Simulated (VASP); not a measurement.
Wanted: the native input for a VASP 6.6.1 run.

* Task: work function
* Functional: PBEsol
* Potentials or basis: VASP PAW PBE potentials, release 64 (Zn, O)
* Cutoff: 520 eV
* k mesh: 8 × 6 × 1
* Occupations: gaussian, width 0.05 eV
* Spin: no spin polarisation
* Vacuum (Å): 5
* Dipole correction: yes
* Further INCAR settings: ALGO = Fast; EDIFF = 1e-06

The structure of ZnO lies in POSCAR:

```
ZnO
1.0
    3.2493080000      0.0000000000      0.0000000000
    0.0000000000      5.2057090000      0.0000000000
    0.0000000000      0.0000000000     17.1939275176
Zn O
10 10
Direct
    0.0000000000      0.5000000000      0.1454001709
    0.4999999999      0.0000000000      0.1999539909
    0.5000000000      0.5000000000      0.3090616305
    0.9999999999      0.0000000000      0.3636154504
    0.0000000000      0.5000000000      0.4727230900
    0.4999999999      0.0000000000      0.5272769100
    0.5000000000      0.5000000000      0.6363845496
    0.9999999999      0.0000000000      0.6909383695
    0.0000000000      0.5000000000      0.8000460091
    0.4999999999      0.0000000000      0.8545998291
    0.4999999999      0.3790100000      0.1999539909
    0.0000000000      0.8790100000      0.1454001709
    0.9999999999      0.3790100000      0.3636154504
    0.5000000000      0.8790100000      0.3090616305
    0.4999999999      0.3790100000      0.5272769100
    0.0000000000      0.8790100000      0.4727230900
    0.9999999999      0.3790100000      0.6909383695
    0.5000000000      0.8790100000      0.6363845496
    0.4999999999      0.3790100000      0.8545998291
    0.0000000000      0.8790100000      0.8000460091
```

One way to write it, as run:

INCAR

```
PREC = Accurate
ENCUT = 520
EDIFF = 1E-6
ISMEAR = 0
SIGMA = 0.05
LREAL = False
LASPH = True
NELM = 100
ALGO = Fast
ISIF = 2
LWAVE = False
LCHARG = True
LDIPOL = True
IDIPOL = 3
DIPOL = 0.5 0.5 0.500
GGA = PS
LVHAR = True
LVACPOTAV = True
KPAR = 8
```

KPOINTS

```
Automatic mesh
0
Gamma
  8 6 1
```

Potentials or basis: VASP PAW PBE potentials, release 64 (Zn, O).

The run is started by

```console
$ cat potpaw_PBE.64/Zn/POTCAR potpaw_PBE.64/O/POTCAR > POTCAR
$ mpirun -np 8 vasp_std > vasp.out
```

Results of the run:

* Largest force: 1.804 eV/Å
* Band gap on the k mesh: 0.36 eV, direct

Caveat: the PAW data sets were made with another functional, which shifts forces and pressure a little.

Run time: 2.9 min on 8 MPI ranks on Intel(R) Xeon(R) Platinum 8488C (Sapphire Rapids), with other jobs on the host, peak memory 0.63 GiB a rank.

Checking the settings:

There is a warning in the output of the VASP run above:

```
The minimum charge density times volume of the cell along the axis
of the dipole correction is larger 1E-1, which could mean that your
workfunction is not accurate as there is no field free region in
your cell. Please consider either increasing the size of your cell
along the dipole correction (vacuum dimension) or perhaps
increasing the precision of your calculation.
```

The vacuum is too thin. The density hasn't died away where the dipole correction puts its step in the potential, so the correction isn't reliable.

The run was repeated with 8 Å more vacuum around the slab, and nothing else changed.

The warning no longer appears.

|  | first run | second run |
| --- | --- | --- |
| gap on the k mesh (eV) | 0.36 | 0.44 |
| largest force on an atom (eV/Å) | 1.804 | 1.842 |

With the change the gap rises by 0.08 eV and the largest force rises by 0.038 eV/Å. As far as this setting goes, the second run's values are the better ones. The other settings are as before, and weren't tested. A separate warning, that VASP found no points to average the vacuum level over, does appear in the second run's output, so the level should be checked against the potential.

Both runs used VASP 6.6.1, the later one in a build with local bug fixes that don't change this comparison. The second took 21 min on one core of an Intel Xeon 6975P-C, on a shared host.
